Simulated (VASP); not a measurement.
# Te (R-3m) in VASP: a series of runs

Runs on Te. Level: PBE. Tasks: single point, relaxation of cell and atoms.

Program: VASP 6.6.1. These are calculated values, not measurements. Logs are shortened: lines on timing, memory, paths and dates and some standing lists are left out, and cuts for length are marked.

## (1) The cell of the first run

The structure is trigonal, space group R-3m (No. 166). The conventional cell has a = 4.466 Å, b = 4.466 Å, c = 5.217 Å, α = 90.00°, β = 90.00°, γ = 120.00°. Te (site symmetry -3m) has 6 Te at 3.11 Å within 4.1 Å.

## (2) Single point, PBE (strained)

The input, INCAR:

```
ALGO     = Normal         # electronic algorithm
EDIFF    = 1E-7           # SCF threshold, eV
ENCUT    = 520            # plane-wave cutoff, eV
GGA      = PE             # functional
ISIF     = 2              # what is computed and relaxed
ISMEAR   = 0              # smearing method
LASPH    = True           # aspherical terms in the spheres
LCHARG   = True           # write CHGCAR
LELF     = True           # ELF
LREAL    = False          # projectors in reciprocal space
LVHAR    = True         
LWAVE    = False          # write WAVECAR
NBANDS   = 9              # bands
NELM     = 80             # most SCF steps
PREC     = Accurate       # precision mode
SIGMA    = 0.1            # smearing width, eV
```

The input, KPOINTS:

```
k-points
0
Gamma
  15 15 15
```

The input, POSCAR:

```
Te
1.0
    2.2328532931      1.2891384499      1.7388415128
   -2.2328532931      1.2891384499      1.7388415128
    0.0000000000     -2.5782768996      1.7388415128
Te
1
Direct
    0.5000000000      0.5000000000      0.5000000000
```

Potentials or basis: VASP PAW PBE potentials, release 64 (Te).

On the command line:

```sh
$ cat potpaw_PBE.64/Te/POTCAR > POTCAR
$ mpirun -np 1 vasp_std > vasp.out
```

OUTCAR:

```text
EDIFF = 1E-7
   ENCUT = 520
   GGA = PE
   ISIF = 2
   ISMEAR = 0
   LASPH = True
   LREAL = False
   NELM = 80
   PREC = Accurate

 ion  position               nearest neighbor table
   1  0.500  0.500  0.500-

  LATTYP: Found a trigonal (rhomboedric) cell.
 ALAT       =     3.1098362623
 COS(alpha) =    -0.0310395561

  Lattice vectors:

 A1 = (   2.2328532931,   1.2891384499,   1.7388415128)
 A2 = (  -2.2328532931,   1.2891384499,   1.7388415128)
 A3 = (   0.0000000000,  -2.5782768996,   1.7388415128)

Analysis of symmetry for initial positions (statically):
=====================================================================
 Subroutine PRICEL returns:
 Original cell was already a primitive cell.

 Routine SETGRP: Setting up the symmetry group for a
 trigonal (rhombohedral) supercell.

 Subroutine GETGRP returns: Found 12 space group operations
 (whereof 12 operations were pure point group operations)
 out of a pool of 12 trial point group operations.

The static configuration has the point symmetry D_3d.

Analysis of symmetry for dynamics (positions and initial velocities):
=====================================================================
 Subroutine PRICEL returns:
 Original cell was already a primitive cell.

 Routine SETGRP: Setting up the symmetry group for a
 trigonal (rhombohedral) supercell.

 Subroutine GETGRP returns: Found 12 space group operations
 (whereof 12 operations were pure point group operations)
 out of a pool of 12 trial point group operations.

The dynamic configuration has the point symmetry D_3d.

 Subroutine INISYM returns: Found 12 space group operations
 (whereof 12 operations are pure point group operations),
 and found     1 'primitive' translations

----------------------------------------------------------------------------------------

                                     Primitive cell

  volume of cell :      30.0311

  direct lattice vectors                    reciprocal lattice vectors
     2.232853293  1.289138450  1.738841513     0.223928729  0.129285312  0.191698514
    -2.232853293  1.289138450  1.738841513    -0.223928729  0.129285312  0.191698514
     0.000000000 -2.578276900  1.738841513     0.000000000 -0.258570624  0.191698514

  length of vectors
     3.109836262  3.109836262  3.109836262     0.321880549  0.321880549  0.321880549

  position of ions in fractional coordinates (direct lattice)
     0.500000000  0.500000000  0.500000000

  ion indices of the primitive-cell ions
   primitive index   ion index
                 1           1

----------------------------------------------------------------------------------------

 KPOINTS: k-points

Automatic generation of k-mesh.
 Grid dimensions read from file:
 generate k-points for:   15   15   15

 Generating k-lattice:

  Cartesian coordinates                     Fractional coordinates (reciprocal lattice)
     0.014928582  0.008619021  0.012779901     0.066666667  0.000000000  0.000000000
    -0.014928582  0.008619021  0.012779901     0.000000000  0.066666667  0.000000000
     0.000000000 -0.017238042  0.012779901    -0.000000000 -0.000000000  0.066666667

  Length of vectors
     0.021458703  0.021458703  0.021458703

  Shift w.r.t. Gamma in fractional coordinates (k-lattice)
     0.000000000  0.000000000  0.000000000

 Subroutine IBZKPT returns following result:
 ===========================================

 Found    344 irreducible k-points:

 Following reciprocal coordinates:
            Coordinates               Weight
  0.000000  0.000000  0.000000      1.000000
  0.066667  0.000000  0.000000      6.000000
  0.133333  0.000000  0.000000      6.000000
  0.200000  0.000000  0.000000      6.000000
  0.266667  0.000000  0.000000      6.000000
  0.333333 -0.000000  0.000000      6.000000
[... 16 lines left out ...]
  0.133333  0.133333  0.000000      6.000000
  0.200000  0.133333  0.000000     12.000000
 [... further k-points ...]
   k-points           NKPTS =    344   k-points in BZ     NKDIM =    344   number of bands    NBANDS=      9
   number of dos      NEDOS =    301   number of ions     NIONS =      1
   total plane-waves  NPLWV =  13824
   dimension x,y,z NGX =    24 NGY =   24 NGZ =   24
   dimension x,y,z NGXF=    48 NGYF=   48 NGZF=   48
   ions per type =               1
   NGX,Y,Z   is equivalent  to a cutoff of  12.83, 12.83, 12.83 a.u.
   NGXF,Y,Z  is equivalent  to a cutoff of  25.66, 25.66, 25.66 a.u.
 SYSTEM =  unknown system
   PREC   = accura    normal or accurate (medium, high low for compatibility)
   ISTART =      0    job   : 0-new  1-cont  2-samecut
   ICHARG =      2    charge: 1-file 2-atom 10-const
   ISPIN  =      1    spin polarized calculation?
   LNONCOLLINEAR =      F non collinear calculations
   LSORBIT =      F    spin-orbit coupling
   LASPH  =      T    aspherical Exc in radial PAW
   ENCUT  =  520.0 eV  38.22 Ry    6.18 a.u.   5.78  5.78  5.78*2*pi/ulx,y,z
   NELM   =     80;   NELMIN=  2; NELMDL= -5     # of ELM steps
   EDIFF  = 0.1E-06   stopping-criterion for ELM
   LREAL  =      F    real-space projection
   EDIFFG = 0.1E-05   stopping-criterion for IOM
   NSW    =      0    number of steps for IOM
   IBRION =     -1    ionic relax: 0-MD 1-quasi-New 2-CG
   NFREE  =      0    steps in history (QN), initial steepest desc. (CG)
   ISIF   =      2    stress and relaxation
   ISYM   =      2    0-nonsym 1-usesym 2-fastsym
   POTIM  = 0.5000    time-step for ionic-motion
   TEBEG  =    0.0;   TEEND  =   0.0 temperature during run
   PSTRESS=    0.0 pullay stress
   NELECT =       6.0000    total number of electrons
   NUPDOWN=      -1.0000    fix difference up-down
   EMIN   =  10.00;   EMAX   =-10.00  energy-range for DOS
   EFERMI =   0.00;   METHOD = LEGACY
   ISMEAR =     0;   SIGMA  =   0.10  broadening in eV -4-tet -1-fermi 0-gaus
   EFERMI_NEDOS =   21; number of points for ismear=-14 and -15
   IALGO  =     38    algorithm
   IMIX   =      4    mixing-type and parameters
     AMIX     =   0.40;   BMIX     =  1.00
     AMIX_MAG =   1.60;   BMIX_MAG =  1.00
  volume/ion in A,a.u.               =      30.03       202.66
  Fermi-wavevector in a.u.,A,eV,Ry     =   0.957051  1.808563 12.462201  0.915946
  Thomas-Fermi vector in A             =   2.086034
   LORBIT       =      0    0 simple, 1 ext, 2 COOP (PROOUT), +10 PAW based schemes
   GGA     = PE    functional components
   LHFCALC =     F    Hartree Fock is set to
   AEXX    =    0.0000 exact exchange contribution
   IVDW    =     0    specifies the selected vdW correction
   LEPSILON=     F    determine dielectric tensor
   LRPA    =     F    only Hartree local field effects (RPA)
 non-spin polarized calculation
 Gauss-broadening in eV      SIGMA  =   0.10
  energy-cutoff  :      520.00
  volume of cell :       30.03
 maximum number of plane-waves:       820
   NGX = 11   NGY = 11   NGZ = 11

 number of electron       5.9999999 magnetization

 Free energy of the ion-electron system (eV)
  ---------------------------------------------------
  ext. energy  EPLUGINS =         0.00000000
  ---------------------------------------------------
  free energy    TOTEN  =        -3.06766470 eV

  energy without entropy =       -3.06553150  energy(sigma->0) =       -3.06659810

 E-fermi :   7.5921     XC(G=0):  -9.6564

 val. band max:        7.5705906551   @ k =  -0.4000   0.2667   0.2000
 cond. band min:       7.5969979799   @ k =  -0.3333   0.3333   0.2000
 fundamental gap:      0.0264073248
 Fermi energy:         7.5920841413

 k-point     1 :       0.0000    0.0000    0.0000
  band No.  band energies     occupation
      1      -6.6921      2.00000
      2       8.7398      0.00000
      3       8.9605      0.00000
      4       8.9605      0.00000
      5      13.5443      0.00000
      6      13.5443      0.00000
      7      14.4449      0.00000
      8      25.4499      0.00000
      9      25.5192      0.00000

 k-point     2 :       0.0667    0.0000    0.0000
  band No.  band energies     occupation
      1      -6.6338      2.00000
      2       8.1709      0.00000
      3       8.8792      0.00000
      4       9.0133      0.00000
      5      13.5962      0.00000
      6      13.9687      0.00000
      7      14.8892      0.00000
      8      24.1599      0.00000
      9      24.1661      0.00000

 k-point     3 :       0.1333    0.0000    0.0000
  band No.  band energies     occupation
      1      -6.4612      2.00000
      2       6.7602      2.00000
      3       9.0231      0.00000
      4       9.1678      0.00000
      5      13.7503      0.00000
      6      14.3155      0.00000
      7      16.4520      0.00000
      8      22.7579      0.00000
      9      22.7760      0.00000

 k-point     4 :       0.2000    0.0000    0.0000
  band No.  band energies     occupation
      1      -6.1826      2.00000
      2       5.2332      2.00000
      3       9.2632      0.00000
      4       9.4102      0.00000
      5      14.0015      0.00000
      6      14.6456      0.00000
      7      18.4088      0.00000
      8      21.4717      0.00000
      9      21.4835      0.00000
[... 205 lines left out ...]
 k-point    22 :      -0.0667    0.0667    0.0000
  band No.  band energies     occupation
      1      -6.5783      2.00000
      2       8.1623      0.00000
      3       8.3672      0.00000
      4       9.0022      0.00000
      5      13.8077      0.00000
      6      14.3898      0.00000
      7      15.0812      0.00000
      8      22.7661      0.00000
      9      24.2161      0.00000

 k-point    23 :       0.1333    0.1333    0.0000
  band No.  band energies     occupation
      1      -6.2193      2.00000
      2       6.8782      2.00000
      3       6.9317      2.00000
      4       9.3085      0.00000
      5      14.2480      0.00000
      6      16.4772      0.00000
      7      16.8848      0.00000
      8      21.1192      0.00000
      9      22.9587      0.00000

 k-point    24 :       0.2000    0.1333    0.0000
  band No.  band energies     occupation
      1      -5.9357      2.00000
      2       5.3803      2.00000
      3       7.1336      2.00000
      4       9.5516      0.00000
      5      14.5350      0.00000
      6      16.8628      0.00000
      7      18.3876      0.00000
      8      20.0831      0.00000
      9      21.6859      0.00000

 [... further k-points ...]
[... 5 lines left out ...]
  --------------------------------------------------------------------------------------
  -------------------------------------------------------------------------------------
  Total        0.9821228      0.9821228      0.9375839      0.0000000      0.0000000      0.0000000
  in kB       52.3968712     52.3968712     50.0206944      0.0000000      0.0000000      0.0000000
  external PRESSURE =      51.6048123 kB  Pullay stress =       0.0000000 kB

 VOLUME and BASIS-vectors are now :
 -----------------------------------------------------------------------------
  energy-cutoff  :      520.00
  volume of cell :       30.03
      direct lattice vectors                 reciprocal lattice vectors
     2.232853293  1.289138450  1.738841513     0.223928729  0.129285312  0.191698514
    -2.232853293  1.289138450  1.738841513    -0.223928729  0.129285312  0.191698514
     0.000000000 -2.578276900  1.738841513     0.000000000 -0.258570624  0.191698514

 POSITION                                       TOTAL-FORCE (eV/Angst)
 -----------------------------------------------------------------------------------
      0.00000      0.00000      2.60826         0.000000      0.000000     -0.000000
 -----------------------------------------------------------------------------------
    total drift:                                0.000000      0.000000     -0.000000

  FREE ENERGIE OF THE ION-ELECTRON SYSTEM (eV)
  ---------------------------------------------------
  free  energy   TOTEN  =        -3.0676646965 eV

  energy  without entropy=       -3.0655314966  energy(sigma->0) =       -3.06659810
```

Wall time 59 s (1 thread of Intel Xeon 8259CL, shared host); peak memory 0.21 GiB.

What came out:

| Item | Value |
| --- | --- |
| Free energy | -3.0677 eV |
| Pressure | 5.2 GPa |
| Band gap on the k mesh | zero (bands 3 and 4 overlap by 5.71 eV) |

Levels at points of the mesh, in eV from the Fermi level:
| k point | band 1 | band 2 | band 3 | band 4 | band 5 | band 6 | band 7 | band 8 |
| --- | --- | --- | --- | --- | --- | --- | --- | --- |
| (0.00, 0.00, 0.00) | -14.28 | 1.15 | 1.37 | 1.37 | 5.95 | 5.95 | 6.85 | 17.86 |

Caveat: the cell differs from its parent crystal (strained); the cell stands under pressure; spin-orbit coupling is left out, which moves the levels of the heavy elements.

## (3) Relaxation of cell and atoms, PBE

This run uses another cell than the first one: it holds 8 atoms, not 1.

The input, INCAR:

```
SYSTEM = Te
ALGO     = Normal         ! electronic algorithm
EDIFF    = 1E-6           ! SCF threshold, eV
EDIFFG   = -0.015         ! ionic threshold
ENCUT    = 600            ! plane-wave cutoff, eV
GGA      = PE             ! functional
IBRION   = 2              ! ionic algorithm
ISIF     = 3              ! what is computed and relaxed
ISMEAR   = 0              ! smearing method
LASPH    = .True.         ! aspherical terms in the spheres
LCHARG   = .False.        ! write CHGCAR
LREAL    = .False.        ! projectors in reciprocal space
LWAVE    = .False.        ! write WAVECAR
NELM     = 80             ! most SCF steps
NSW      = 80             ! ionic steps
PREC     = Accurate       ! precision mode
SIGMA    = 0.1            ! smearing width, eV
```

The input, KPOINTS:

```
k-points
0
Gamma
  6 6 6
  0 0 0
```

The input, POSCAR:

```
Te
1.0
    0.0000000000      5.2536017405     -3.6488806776
    4.5497525686     -2.6268008703     -3.6488806776
   -4.5497525686     -2.6268008703     -3.6488806776
Te
8
Direct
    0.2500000000      0.2500000000      0.2500000000
    0.7500000000      0.2500000000      0.2500000000
    0.2500000000      0.7500000000      0.2500000000
    0.7500000000      0.7500000000      0.2500000000
    0.2500000000      0.2500000000      0.7500000000
    0.7500000000      0.2500000000      0.7500000000
    0.2500000000      0.7500000000      0.7500000000
    0.7500000000      0.7500000000      0.7500000000
```

Potentials or basis: VASP PAW PBE potentials, release 64 (Te).

On the command line:

```sh
$ cat potpaw_PBE.64/Te/POTCAR > POTCAR
$ mpirun -np 1 vasp_std > vasp.out
```

OUTCAR:

```text
SYSTEM = Te
   EDIFF = 1E-6
   EDIFFG = -0.015
   ENCUT = 600
   GGA = PE
   IBRION = 2
   ISIF = 3
   ISMEAR = 0
   LASPH = .True.
   LREAL = .False.
   NELM = 80
   NSW = 80
   PREC = Accurate

 ion  position               nearest neighbor table
   1  0.250  0.250  0.250-   3 3.20   5 3.20   5 3.20   3 3.20   2 3.20   2 3.20
   2  0.750  0.250  0.250-   4 3.20   6 3.20   6 3.20   4 3.20   1 3.20   1 3.20
   3  0.250  0.750  0.250-   1 3.20   7 3.20   7 3.20   1 3.20   4 3.20   4 3.20
   4  0.750  0.750  0.250-   2 3.20   8 3.20   8 3.20   2 3.20   3 3.20   3 3.20
   5  0.250  0.250  0.750-   1 3.20   7 3.20   1 3.20   7 3.20   6 3.20   6 3.20
   6  0.750  0.250  0.750-   2 3.20   8 3.20   2 3.20   8 3.20   5 3.20   5 3.20
   7  0.250  0.750  0.750-   3 3.20   5 3.20   3 3.20   5 3.20   8 3.20   8 3.20
   8  0.750  0.750  0.750-   4 3.20   6 3.20   4 3.20   6 3.20   7 3.20   7 3.20
[... 7 lines left out ...]
 A1 = (   0.0000000000,   5.2536017405,  -3.6488806776)
 A2 = (   4.5497525686,  -2.6268008703,  -3.6488806776)
 A3 = (  -4.5497525686,  -2.6268008703,  -3.6488806776)
[... 376 lines left out ...]

 val. band max:        6.4258741169   @ k =  -0.3333   0.1667   0.1667
 cond. band min:       6.4654327821   @ k =   0.3333   0.1667   0.1667
 fundamental gap:      0.0395586652
 Fermi energy:         6.4519790034

 k-point     1 :       0.0000    0.0000    0.0000
  band No.  band energies     occupation
      1      -7.1845      2.00000
      2      -5.4827      2.00000
      3      -5.4827      2.00000
      4      -5.4827      2.00000
      5      -3.7446      2.00000
      6      -3.7446      2.00000
[... 757 lines left out ...]
     28       7.0184      0.00000
     29       7.5625      0.00000

 [... further k-points ...]

------------------------ aborting loop because EDIFF is reached ----------------------------------------

  FORCE on cell =-STRESS in cart. coord.  units (eV):
  Direction    XX          YY          ZZ          XY          YZ          ZX
  --------------------------------------------------------------------------------------
  -------------------------------------------------------------------------------------
  Total        0.0265017      0.0265017     -0.0919613      0.0000000     -0.0000000     -0.0000000
  in kB        0.1616820      0.1616820     -0.5610389      0.0000000     -0.0000000     -0.0000000
  external PRESSURE =      -0.0792249 kB  Pullay stress =       0.0000000 kB
[... 23 lines left out ...]
  FREE ENERGIE OF THE ION-ELECTRON SYSTEM (eV)
  ---------------------------------------------------
  free  energy   TOTEN  =       -24.7348879991 eV

  energy  without entropy=      -24.7094427290  energy(sigma->0) =      -24.72216536

 reached required accuracy - stopping structural energy minimisation
```

CONTCAR:

```text
Te
   1.00000000000000
     0.0000000000000001    5.2693964324936529   -3.6403986539228508
     4.5634311731108594   -2.6346982162968593   -3.6403986539226820
    -4.5634311731108594   -2.6346982162968593   -3.6403986539226811
  Te
     8
Direct
     0.2500000000000000    0.2500000000000000    0.2500000000000000
     0.7500000000000000    0.2500000000000000    0.2500000000000000
     0.2500000000000000    0.7500000000000000    0.2500000000000000
     0.7500000000000000    0.7500000000000000    0.2500000000000000
     0.2500000000000000    0.2500000000000000    0.7500000000000000
     0.7500000000000000    0.2500000000000000    0.7500000000000000
     0.2500000000000000    0.7500000000000000    0.7500000000000000
     0.7500000000000000    0.7500000000000000    0.7500000000000000

  0.00000000E+00  0.00000000E+00  0.00000000E+00
  0.00000000E+00  0.00000000E+00  0.00000000E+00
  0.00000000E+00  0.00000000E+00  0.00000000E+00
  0.00000000E+00  0.00000000E+00  0.00000000E+00
  0.00000000E+00  0.00000000E+00  0.00000000E+00
  0.00000000E+00  0.00000000E+00  0.00000000E+00
  0.00000000E+00  0.00000000E+00  0.00000000E+00
  0.00000000E+00  0.00000000E+00  0.00000000E+00
```

It took 22 min on 1 thread of Oxide Virtual Turin-like, shared host; peak memory 0.51 GiB.

Results:

* Free energy: -24.7349 eV
* Relaxed volume: 32.83 Å³/atom
* Relaxed cell: a = 6.405 Å, b = 6.405 Å, c = 6.405 Å, α = 90.88°, β = 90.88°, γ = 90.88°
* Space group after relaxing (to 0.1 Å): Pm-3m (No. 221)
* Energy gained by relaxing: 0.1 meV/atom
* Ionic steps: 5
* Pressure after relaxing: 0.0 GPa

Step by step:
```
step  energy change (eV)  largest force (eV/Å)  pressure (GPa)  volume (Å³)
   1              0.0000                0.0000            0.19       261.65
   2             -0.0006                0.0000           -0.10       263.14
   3             -0.0007                0.0000           -0.01       262.69
   4             -0.0008                0.0000           -0.01       262.67
   5             -0.0011                0.0000           -0.01       262.62
```

Final structure:
```
Te
1.0
     0.00000    5.26940   -3.64040
     4.56343   -2.63470   -3.64040
    -4.56343   -2.63470   -3.64040
Te
8
Cartesian
  0.0000 0.0000 -2.7303
  0.0000 2.6347 -4.5505
  2.2817 -1.3173 -4.5505
  2.2817 1.3173 -6.3707
  -2.2817 -1.3173 -4.5505
  -2.2817 1.3173 -6.3707
  0.0000 -2.6347 -6.3707
  0.0000 0.0000 -8.1909
```

Levels at points of the mesh, in eV from the Fermi level:
| k point | band 21 | band 22 | band 23 | band 24 | band 25 | band 26 | band 27 | band 28 |
| --- | --- | --- | --- | --- | --- | --- | --- | --- |
| (0.00, 0.00, 0.00) | 1.05 | 1.15 | 1.15 | 2.14 | 2.14 | 2.14 | 2.43 | 2.43 |
| (0.50, 0.00, 0.00) | -1.59 | -1.59 | -0.11 | -0.11 | 1.67 | 1.67 | 1.74 | 1.74 |
| (0.50, 0.50, 0.00) | -1.17 | -1.17 | -1.09 | -1.09 | -0.83 | -0.83 | -0.74 | -0.74 |
| (0.50, 0.50, 0.50) | -1.90 | -1.90 | -1.90 | -1.90 | -1.76 | -1.76 | -1.63 | -1.63 |

Caveat: the highest band isn't always empty, so the run may have too few bands; spin-orbit coupling is left out, which moves the levels of the heavy elements.

The «fundamental gap» in VASP's log is the distance between the sampled levels on either side of the Fermi energy, which even a metal has on a finite mesh.

A closer look at the VASP input:

There is a warning in the output of one of the VASP runs behind these results (Te, PBE, 6×6×6 mesh):

```
Your highest band is occupied at some k-points! Unless you are
performing a calculation for an insulator or semiconductor, without
unoccupied bands, you have included TOO FEW BANDS!! Please increase
the parameter NBANDS in file INCAR to ensure that the highest band
is unoccupied at all k-points. It is always recommended to include
a few unoccupied bands to accelerate the convergence of
molecular-dynamics runs (even for insulators or semiconductors),
since the presence of unoccupied bands improves wavefunction
prediction and helps to suppress 'band-crossings'.
```

With 29 bands the highest one wasn't always empty. A run without an empty band can't tell whether further states should be occupied, and if they should, its results are off.

The run was repeated with this line in the INCAR, all else as before:

```
NBANDS = 41
```

The warning no longer appears.

|  | first run | second run |
| --- | --- | --- |
| energy per atom, σ → 0 (eV) | -3.0903 | -3.0987 |
| relaxed volume per atom (Å³) | 32.83 | 32.80 |
| relaxed length of the first cell vector (Å) | 6.405 | 6.402 |

With the change the energy per atom falls by 0.0084 eV. As far as this setting goes, the second run's values are the better ones. The other settings and the input cell are as before, and weren't tested.

Both runs used VASP 6.6.1, the later one in a build with local bug fixes that don't change this comparison. The second took 11 min on one core of an Intel Xeon Platinum 8375C, on a shared host.
